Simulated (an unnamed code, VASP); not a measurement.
# Cross-check of SiTe2 between VASP and the unnamed code

One calculation is typed for both programs; each brings its own data sets. How far apart do they land? The cell is taken from a series of runs on this material, whose earlier steps may have relaxed, scaled, displaced or heated it; both programs get it as it stands.

Method: plane waves, with VASP 6.6.1 beside it; PBEsol, in the unnamed code.

## Step 1: The starting structure

The cell holds 3 atoms: 1 Si and 2 Te. Cell: a = 3.852 Å, b = 3.852 Å, c = 30.424 Å, α = 90.0°, β = 90.0°, γ = 120.0°. Vacuum lies along c.

## Step 2: VASP: zone-centre phonons, PBEsol

Second derivatives magnify differences that forces hide, and they need a tight electronic threshold.

Lines of VASP's logs that name or quote its potential files are left out.

The input, INCAR:

```
SYSTEM = SiTe2
PREC = Accurate
ENCUT = 500
EDIFF = 1E-08
NELM = 120
ISMEAR = 1
SIGMA = 0.2
LREAL = .FALSE.
ALGO = Normal
GGA = PS
NBANDS = 14
LORBIT = 11
LWAVE = .FALSE.
LCHARG = .FALSE.
ISIF = 2
LDIPOL = .TRUE.
IDIPOL = 3
DIPOL = 0.5 0.5 0.329
LVHAR = .TRUE.
IBRION = 8
LASPH = .TRUE.
GGA_COMPAT = .FALSE.
NELMDL = -8
KPAR = 2
```

The input, POSCAR:

```
SiTe2
1.0
    3.8517940671      0.0000000000      0.0000000000
   -1.9258970336      3.3357515123      0.0000000000
    0.0000000000      0.0000000000     30.4240000000
Si Te
1 2
Direct
    0.0000000000      0.0000000000      0.3286878780
    0.3333333333      0.6666666667      0.3809412172
    0.6666666667      0.3333333333      0.2764345388
```

The input, KPOINTS:

```
Automatic mesh
0
Gamma
15 15 1
0 0 0
```

PAW data sets: Si and Te (PBE family, release 64).

Run with:

```
$ mpirun -np 2 vasp_std
```

Numbers of over 12 decimals in the logs are rounded to 6 here.

The program printed:

```text
[banner, memory and clock lines left out]
running    2 mpi-ranks, on    1 nodes
 distrk:  each k-point on    1 cores,    2 groups
 distr:  one band on    1 cores,    1 groups

 POSCAR found type information on POSCAR SiTe
 POSCAR found :  2 types and       3 ions
|                                                                             |
|               ----> ADVICE to this user running VASP <----                  |
|                                                                             |
|     You enforced a specific xc type in the INCAR file but a different       |
|     [... a line on the potential file left out ...]
|     I HOPE YOU KNOW WHAT YOU ARE DOING!                                     |
|                                                                             |

 LDA part: xc-table for (Slater+PW92), standard interpolation
 POSCAR, INCAR and KPOINTS ok, starting setup
 FFT: planning ... GRIDC
 FFT: planning ... GRID_SOFT
 FFT: planning ... GRID
 WAVECAR not read
 entering main loop
       N       E                     dE             d eps       ncg     rms          rms(c)
DAV:   1     0.104244226955E+03    0.10424E+03   -0.41168E+03   756   0.722E+02
DAV:   2    -0.159889383047E+01   -0.10584E+03   -0.98737E+02  1256   0.123E+02
DAV:   3    -0.123472127664E+02   -0.10748E+02   -0.10496E+02  1020   0.484E+01
DAV:   4    -0.126870017325E+02   -0.33979E+00   -0.33888E+00   998   0.108E+01
DAV:   5    -0.127001421429E+02   -0.13140E-01   -0.13140E-01  1250   0.231E+00
DAV:   6    -0.127002567804E+02   -0.11464E-03   -0.11464E-03  1074   0.193E-01
DAV:   7    -0.127002632834E+02   -0.65030E-05   -0.65025E-05  1266   0.389E-02
DAV:   8    -0.127002633941E+02   -0.11070E-06   -0.11054E-06  1098   0.398E-03    0.866E+00
DAV:   9    -0.126313255539E+02    0.68938E-01   -0.45275E-02  1008   0.135E+00    0.482E+00
DAV:  10    -0.126025862891E+02    0.28739E-01   -0.58185E-02  1026   0.136E+00    0.368E-01
DAV:  11    -0.126025455612E+02    0.40728E-04   -0.57826E-03   990   0.465E-01    0.290E-01
DAV:  12    -0.126024713384E+02    0.74223E-04   -0.55044E-04  1190   0.141E-01    0.142E-01
DAV:  13    -0.126022889942E+02    0.18234E-03   -0.42927E-04  1002   0.118E-01    0.120E-01
DAV:  14    -0.126023501799E+02   -0.61186E-04   -0.48414E-05   924   0.423E-02    0.379E-02
[...]
DAV:  23    -0.126025974669E+02   -0.14151E-05   -0.25934E-08   944   0.472E-04    0.225E-04
DAV:  24    -0.126025989056E+02   -0.14386E-05   -0.16610E-08   900   0.377E-04    0.588E-04
DAV:  25    -0.126025992688E+02   -0.36328E-06   -0.56248E-10   804   0.124E-04    0.337E-04
DAV:  26    -0.126025996370E+02   -0.36814E-06   -0.26449E-09   742   0.180E-04    0.226E-04
DAV:  27    -0.126025997325E+02   -0.95468E-07    0.32722E-10   738   0.701E-05    0.484E-05
DAV:  28    -0.126025997700E+02   -0.37570E-07    0.61113E-10   666   0.411E-05    0.234E-05
DAV:  29    -0.126025997828E+02   -0.12743E-07    0.78573E-10   714   0.251E-05    0.674E-06
DAV:  30    -0.126025997847E+02   -0.19145E-08    0.83155E-10   708   0.108E-05
   1 F= -.12602600E+02 E0= -.12602398E+02  d E =-.606119E-03
 Linear response reoptimize wavefunctions to high precision
DAV:   1    -0.126025997854E+02   -0.73737E-09    0.83239E-10   648   0.646E-06
DAV:   2    -0.126025997854E+02   -0.20009E-10    0.84252E-10   798   0.307E-06
 Linear response DOF=           4
 Linear response progress:
  Degree of freedom:   1/  4
       N       E                     dE             d eps       ncg     rms          rms(c)
RMM:   1    -0.190605462192E-01   -0.19061E-01    0.14245E-02  4375   0.843E-01
RMM:   2    -0.165286026578E-01    0.25319E-02   -0.14709E-03  2889   0.215E-01    0.947E-02
RMM:   3    -0.165521078341E-01   -0.23505E-04   -0.65588E-05  2907   0.513E-02    0.540E-02
RMM:   4    -0.166018726287E-01   -0.49765E-04   -0.20315E-05  2907   0.250E-02    0.500E-03
RMM:   5    -0.165939054327E-01    0.79672E-05   -0.10398E-06  3133   0.637E-03    0.213E-03
RMM:   6    -0.165862939521E-01    0.76115E-05   -0.17305E-07  3127   0.211E-03    0.743E-04
RMM:   7    -0.165871085424E-01   -0.81459E-06   -0.14651E-08  3109   0.771E-04    0.265E-04
RMM:   8    -0.165876774722E-01   -0.56893E-06   -0.23417E-09  3200   0.221E-04    0.495E-05
RMM:   9    -0.165877801028E-01   -0.10263E-06   -0.35158E-09  3022   0.122E-04    0.336E-05
RMM:  10    -0.165877768222E-01    0.32806E-08   -0.50202E-09  3331   0.331E-05    0.387E-06
 first order change of Fermi-energy  -0.20115E-03
 force on displaced ion       1 direction 1 :  -3.633   0.000   0.000
 Linear response progress:
  Degree of freedom:   2/  4
       N       E                     dE             d eps       ncg     rms          rms(c)
RMM:   1    -0.320712407715E-01   -0.32071E-01    0.14001E-02  1849   0.855E-01
RMM:   2    -0.300347620269E-01    0.20365E-02   -0.16354E-03  1286   0.225E-01    0.217E-01
RMM:   3    -0.275232437071E-01    0.25115E-02   -0.47767E-03  1515   0.191E-01    0.143E-01
RMM:   4    -0.265972937801E-01    0.92595E-03   -0.47880E-04  1243   0.833E-02    0.600E-02
RMM:   5    -0.265760673658E-01    0.21226E-04   -0.93757E-05  1281   0.440E-02    0.207E-02
RMM:   6    -0.265917538084E-01   -0.15686E-04   -0.26504E-06  1336   0.988E-03    0.180E-02
RMM:   7    -0.266428676149E-01   -0.51114E-04   -0.63254E-06  1392   0.115E-02    0.873E-03
RMM:   8    -0.266428509824E-01    0.16632E-07   -0.44963E-07  1345   0.322E-03    0.326E-03
RMM:   9    -0.266545124213E-01   -0.11661E-04   -0.65062E-07  1361   0.303E-03    0.171E-03
RMM:  10    -0.266598660736E-01   -0.53537E-05   -0.21906E-07  1454   0.144E-03    0.174E-03
RMM:  11    -0.266650094607E-01   -0.51434E-05   -0.20011E-07  1368   0.120E-03    0.881E-04
RMM:  12    -0.266648387407E-01    0.17072E-06   -0.33148E-08  1404   0.441E-04    0.239E-04
RMM:  13    -0.266649612245E-01   -0.12248E-06   -0.92250E-08  1409   0.389E-04    0.825E-05
RMM:  14    -0.266648537097E-01    0.10751E-06   -0.32738E-08  1478   0.329E-04    0.547E-05
RMM:  15    -0.266644429785E-01    0.41073E-06    0.30126E-08  1494   0.185E-04    0.709E-05
RMM:  16    -0.266638771923E-01    0.56579E-06    0.47530E-08  1482   0.149E-04    0.366E-05
RMM:  17    -0.266637114843E-01    0.16571E-06    0.42893E-08  1456   0.378E-05    0.913E-06
RMM:  18    -0.266635464744E-01    0.16501E-06   -0.10077E-08  1417   0.226E-05    0.519E-06
RMM:  19    -0.266634924190E-01    0.54055E-07    0.49504E-09  1323   0.919E-06    0.225E-06
RMM:  20    -0.266634825236E-01    0.98954E-08    0.15692E-09  1240   0.504E-06    0.166E-06
 first order change of Fermi-energy   0.24903E-01
 force on displaced ion       1 direction 3 :   0.000  -0.000  -5.133
 Linear response progress:
  Degree of freedom:   3/  4
       N       E                     dE             d eps       ncg     rms          rms(c)
RMM:   1    -0.418583016607E-01   -0.41858E-01    0.38005E-02  7628   0.105E+00
RMM:   2    -0.415029482189E-01    0.35535E-03   -0.21535E-03  5118   0.285E-01    0.720E-02
RMM:   3    -0.415599977811E-01   -0.57050E-04   -0.13992E-04  5093   0.705E-02    0.513E-02
RMM:   4    -0.416291359652E-01   -0.69138E-04   -0.23388E-05  5275   0.287E-02    0.150E-02
RMM:   5    -0.416539973238E-01   -0.24861E-04   -0.19691E-06  5416   0.928E-03    0.377E-03
RMM:   6    -0.416487153708E-01    0.52820E-05   -0.28874E-07  5575   0.272E-03    0.553E-04
RMM:   7    -0.416478462548E-01    0.86912E-06   -0.36478E-08  5829   0.796E-04    0.260E-04
RMM:   8    -0.416484405626E-01   -0.59431E-06    0.14701E-08  5698   0.325E-04    0.616E-05
RMM:   9    -0.416485267617E-01   -0.86199E-07    0.27393E-08  5891   0.106E-04    0.280E-05
RMM:  10    -0.416484986877E-01    0.28074E-07    0.39353E-09  5600   0.475E-05    0.672E-06
RMM:  11    -0.416485123621E-01   -0.13674E-07    0.36344E-10  5819   0.208E-05    0.366E-06
RMM:  12    -0.416485293618E-01   -0.17000E-07    0.12028E-08  5809   0.830E-06    0.580E-07
RMM:  13    -0.416485308566E-01   -0.14948E-08    0.21993E-08  5219   0.358E-06    0.292E-07
 first order change of Fermi-energy   0.17067E-05
 force on displaced ion       2 direction 1 :  -2.338   0.001   0.001
 Linear response progress:
  Degree of freedom:   4/  4
       N       E                     dE             d eps       ncg     rms          rms(c)
RMM:   1    -0.848568495744E-01   -0.84857E-01    0.96079E-02  2148   0.137E+00
RMM:   2    -0.748294420719E-01    0.10027E-01   -0.60540E-03  1341   0.488E-01    0.186E-01
RMM:   3    -0.721630661182E-01    0.26664E-02   -0.61845E-03  1486   0.252E-01    0.137E-01
RMM:   4    -0.710772499123E-01    0.10858E-02   -0.54156E-04  1241   0.981E-02    0.581E-02
RMM:   5    -0.710565961231E-01    0.20654E-04   -0.11731E-04  1297   0.450E-02    0.236E-02
RMM:   6    -0.711278895423E-01   -0.71293E-04   -0.82511E-06  1352   0.139E-02    0.153E-02
RMM:   7    -0.712463334672E-01   -0.11844E-03   -0.78968E-06  1411   0.116E-02    0.301E-03
RMM:   8    -0.712545068014E-01   -0.81733E-05   -0.48888E-07  1367   0.310E-03    0.200E-03
RMM:   9    -0.713140360260E-01   -0.59529E-04   -0.16328E-06  1352   0.440E-03    0.798E-04
RMM:  10    -0.713315263441E-01   -0.17490E-04   -0.37341E-07  1393   0.176E-03    0.544E-04
RMM:  11    -0.713498645034E-01   -0.18338E-04   -0.10376E-06  1384   0.247E-03    0.277E-04
RMM:  12    -0.713496313189E-01    0.23318E-06   -0.25807E-07  1427   0.493E-04    0.241E-04
RMM:  13    -0.713509544012E-01   -0.13231E-05   -0.32191E-07  1446   0.111E-03    0.180E-04
RMM:  14    -0.713507474158E-01    0.20699E-06   -0.38206E-07  1490   0.426E-04    0.853E-05
[...]
RMM:  19    -0.713474741866E-01    0.84962E-07   -0.10968E-08  1408   0.217E-05    0.277E-06
RMM:  20    -0.713474853202E-01   -0.11134E-07   -0.87386E-11  1339   0.102E-05    0.268E-06
RMM:  21    -0.713475402697E-01   -0.54949E-07    0.37837E-09  1292   0.654E-06    0.112E-06
RMM:  22    -0.713475942185E-01   -0.53949E-07    0.27251E-09  1274   0.417E-06    0.140E-06
RMM:  23    -0.713476547685E-01   -0.60550E-07    0.95294E-10  1157   0.315E-06    0.604E-07
RMM:  24    -0.713476718453E-01   -0.17077E-07    0.13194E-09  1138   0.254E-06    0.353E-07
RMM:  25    -0.713476881991E-01   -0.16354E-07    0.78156E-10  1043   0.189E-06    0.133E-07
RMM:  26    -0.713476924745E-01   -0.42754E-08   -0.46886E-10   889   0.159E-06    0.102E-07
 first order change of Fermi-energy   0.10673E+01
 force on displaced ion       2 direction 3 :  -0.000  -0.000  -9.774
 Linear response finished
```

Parts of OUTCAR (step 2):

```text
ion  position               nearest neighbor table
   1  0.000  0.000  0.329-   2 2.73   3 2.73   3 2.73   2 2.73   3 2.73   2 2.73
   2  0.333  0.667  0.381-   1 2.73   1 2.73   1 2.73
   3  0.667  0.333  0.276-   1 2.73   1 2.73   1 2.73

  LATTYP: Found a hexagonal cell.
 ALAT       =     3.8517940671
 C/A-ratio  =     7.8986569557

 Subroutine GETGRP returns: Found 12 space group operations
 (whereof  6 operations were pure point group operations)

The static configuration has the point symmetry C_3v.
 The point group associated with its full space group is D_3d.

 Found     27 irreducible k-points:

   k-points           NKPTS =     27   k-points in BZ     NKDIM =     27   number of bands    NBANDS=     14

   dimension x,y,z NGX =    28 NGY =   28 NGZ =  224
   dimension x,y,z NGXF=    56 NGYF=   56 NGZF=  448

   ENCUT  =  500.0 eV  36.75 Ry    6.06 a.u.   7.02  7.02 55.47*2*pi/ulx,y,z

   NELECT =      16.0000    total number of electrons

 k-points in reciprocal lattice and weights: Automatic mesh
   0.00000000  0.00000000  0.00000000       0.004
   0.06666667  0.00000000  0.00000000       0.027
   0.13333333  0.00000000  0.00000000       0.027
   0.20000000  0.00000000  0.00000000       0.027
   0.26666667  0.00000000  0.00000000       0.027
   0.33333333  0.00000000  0.00000000       0.027
   0.40000000 -0.00000000  0.00000000       0.027
   0.46666667 -0.00000000  0.00000000       0.027
   0.06666667  0.06666667  0.00000000       0.027
[...]
0.33333333  0.26666667  0.00000000       0.053
   0.33333333  0.33333333  0.00000000       0.009

 dipolmoment           0.000000      0.000000     -0.000000 electrons x Angstroem

 average (electrostatic) potential at core
       1 -92.5534       2 -96.6470       3 -96.6470

  Total       -1.9656899     -1.9656899      0.0922136      0.0000000      0.0000000      0.0000000
  in kB       -8.0566133     -8.0566133      0.3779484      0.0000000      0.0000000      0.0000000
  external PRESSURE =      -5.2450928 kB  Pullay stress =       0.0000000 kB

  energy-cutoff  :      500.00
  volume of cell :      390.91
      direct lattice vectors                 reciprocal lattice vectors
     3.851794067  0.000000000  0.000000000     0.259619279  0.149891261  0.000000000
    -1.925897034  3.335751512  0.000000000     0.000000000  0.299782522  0.000000000
     0.000000000  0.000000000 30.424000000     0.000000000  0.000000000  0.032868788

 POSITION                                       TOTAL-FORCE (eV/Angst)
 -----------------------------------------------------------------------------------
      0.00000      0.00000     10.00000         0.000000      0.000000      0.000000
     -0.00000      2.22383     11.58976        -0.000000      0.000000      0.030060
      1.92590      1.11192      8.41024        -0.000000     -0.000000     -0.030060
 -----------------------------------------------------------------------------------
    total drift:                                0.000000     -0.000000     -0.000007

 Eigenvectors and eigenvalues of the dynamical matrix
 ----------------------------------------------------

   1 f  =    8.382771 THz    52.670504 2PiTHz  279.619147 cm-1    34.668340 meV
             X         Y         Z           dx          dy          dz
      0.000000  0.000000 10.000000    -0.000000    0.000000    0.816416
     -0.000000  2.223834 11.589756     0.000000   -0.000000   -0.408329
      1.925897  1.111917  8.410244     0.000000   -0.000000   -0.408329

   2 f  =    5.925368 THz    37.230182 2PiTHz  197.648985 cm-1    24.505340 meV
             X         Y         Z           dx          dy          dz
      0.000000  0.000000 10.000000     0.385036   -0.867327    0.000000
     -0.000000  2.223834 11.589756    -0.090497    0.203853   -0.000000
      1.925897  1.111917  8.410244    -0.090497    0.203853   -0.000000

   3 f  =    5.925368 THz    37.230182 2PiTHz  197.648985 cm-1    24.505340 meV
             X         Y         Z           dx          dy          dz
      0.000000  0.000000 10.000000    -0.867327   -0.385036   -0.000000
     -0.000000  2.223834 11.589756     0.203853    0.090497   -0.000000
      1.925897  1.111917  8.410244     0.203853    0.090497   -0.000000

   4 f  =    4.282868 THz    26.910056 2PiTHz  142.861114 cm-1    17.712513 meV
             X         Y         Z           dx          dy          dz
      0.000000  0.000000 10.000000     0.000000   -0.000000   -0.000000
     -0.000000  2.223834 11.589756    -0.000000    0.000000   -0.707107
      1.925897  1.111917  8.410244     0.000000   -0.000000    0.707107

   5 f  =    2.337338 THz    14.685929 2PiTHz   77.965212 cm-1     9.666450 meV
             X         Y         Z           dx          dy          dz
      0.000000  0.000000 10.000000     0.000000    0.000000    0.000000
     -0.000000  2.223834 11.589756    -0.286903    0.646287    0.000000
      1.925897  1.111917  8.410244     0.286903   -0.646287   -0.000000

   6 f  =    2.337338 THz    14.685929 2PiTHz   77.965212 cm-1     9.666450 meV
             X         Y         Z           dx          dy          dz
      0.000000  0.000000 10.000000     0.000000   -0.000000    0.000000
     -0.000000  2.223834 11.589756     0.646287    0.286903    0.000000
      1.925897  1.111917  8.410244    -0.646287   -0.286903    0.000000

   7 f/i=    0.003477 THz     0.021844 2PiTHz    0.115969 cm-1     0.014378 meV
             X         Y         Z           dx          dy          dz
      0.000000  0.000000 10.000000     0.105778    0.297157   -0.000000
     -0.000000  2.223834 11.589756     0.225025    0.632153   -0.000000
      1.925897  1.111917  8.410244     0.225025    0.632153   -0.000000

   8 f/i=    0.003477 THz     0.021844 2PiTHz    0.115969 cm-1     0.014378 meV
             X         Y         Z           dx          dy          dz
      0.000000  0.000000 10.000000    -0.297157    0.105778   -0.000000
     -0.000000  2.223834 11.589756    -0.632153    0.225025   -0.000000
      1.925897  1.111917  8.410244    -0.632153    0.225025    0.000000

   9 f/i=    2.550023 THz    16.022266 2PiTHz   85.059607 cm-1    10.546042 meV
             X         Y         Z           dx          dy          dz
      0.000000  0.000000 10.000000     0.000000    0.000000    0.577464
     -0.000000  2.223834 11.589756     0.000000    0.000000    0.577293
      1.925897  1.111917  8.410244     0.000000    0.000000    0.577293

 ELASTIC MODULI CONTR FROM IONIC RELAXATION (kBar)
 Direction    XX          YY          ZZ          XY          YZ          ZX
 --------------------------------------------------------------------------------
 XX         -18.9406    -13.3080    -56.1000      0.0000      8.3083     -0.0000
 YY         -13.3080    -18.9406    -56.1000      0.0000     -8.3083      0.0000
 ZZ         -56.1000    -56.1000   -195.1839      0.0000      0.0000     -0.0000
 XY           0.0000      0.0000      0.0000     -2.8163      0.0000     14.8694
 YZ           8.3083     -8.3083      0.0000      0.0000    -24.5099      0.0000
 ZX          -0.0000      0.0000     -0.0000     14.8694      0.0000    -78.5073
 --------------------------------------------------------------------------------

 vacuum level on the upper side and lower side of the slab         2.366         2.366
```

Energies printed during the response cycles are not total energies of the cell. The PAW data sets were made with PBE, which is usual practice but a small mismatch for other functionals.

## A fault in the set-up: the dipole correction in a response run

The input of VASP's phonon run in step 2 combines linear response (IBRION = 8) with the dipole correction (LDIPOL). VASP doesn't warn of that, but in this version the combination can spoil the modes that move atoms along the normal. The modes show it: a free slab can be moved in any direction at no cost, so three of them must be zero, yet only two lie within 10 cm⁻¹ of zero.

The rerun leaves the dipole correction out. Changes to INCAR:

```diff
-LDIPOL = .TRUE.
-IDIPOL = 3
-DIPOL = 0.5 0.5 0.329
-LVHAR = .TRUE.
-KPAR = 2
+KPAR = 4
```

KPAR shares the k points among the ranks. The runs side by side:

| run | LDIPOL |
| --- | --- |
| first run | on |
| rerun | off |
| finite displacements | on |

The modes in cm⁻¹, with imaginary ones negative and each column sorted, so that a row need not be the same vibration throughout:

| no. | first run | rerun | finite displacements |
| --- | --- | --- | --- |
| 1 | -85.1 | -0.1 | 0.0 |
| 2 | -0.1 | -0.1 | 0.0 |
| 3 | -0.1 | 0.0 | 0.0 |
| 4 | 78.0 | 78.0 | 78.1 |
| 5 | 78.0 | 78.0 | 78.1 |
| 6 | 142.9 | 142.8 | 142.8 |
| 7 | 197.6 | 197.6 | 197.5 |
| 8 | 197.6 | 197.6 | 197.5 |
| 9 | 279.6 | 308.0 | 308.0 |

Finite displacements (IBRION = 6) are an independent check, and do work with the dipole correction. Row by row, the rerun and that check differ by at most 0.2 cm⁻¹. Differences are taken before rounding. The first run was on 2 MPI ranks of AMD EPYC 9R45 (Zen 5), shared host. The new runs used another build of VASP 6.6.1, on 4 MPI ranks of AMD EPYC (Zen 3) in a virtual machine, shared host.

Row by row, the first run and the rerun differ most at no. 1 (-85.1 against -0.1 cm⁻¹) and no. 9 (279.6 against 308.0 cm⁻¹). These values supersede the first ones. Other numbers and conclusions above still rest on the first settings, and may be off too.

[end of part 1 of 2]

[Lines on the potential files, build, host, timing and source positions are cut from VASP's logs without a mark.]

[Logs are printed without paths, hosts, clocks, repeated set-up lines and the standing remarks that a program may print on its own settings, such as how far it seeks lower states.]

[Hosts, paths, dates, database ids (printed as entryN), source tags and the programs' standing remarks are cut or masked in the printed files.]

[VASP runs that did not converge can be left out without a line of their own.]
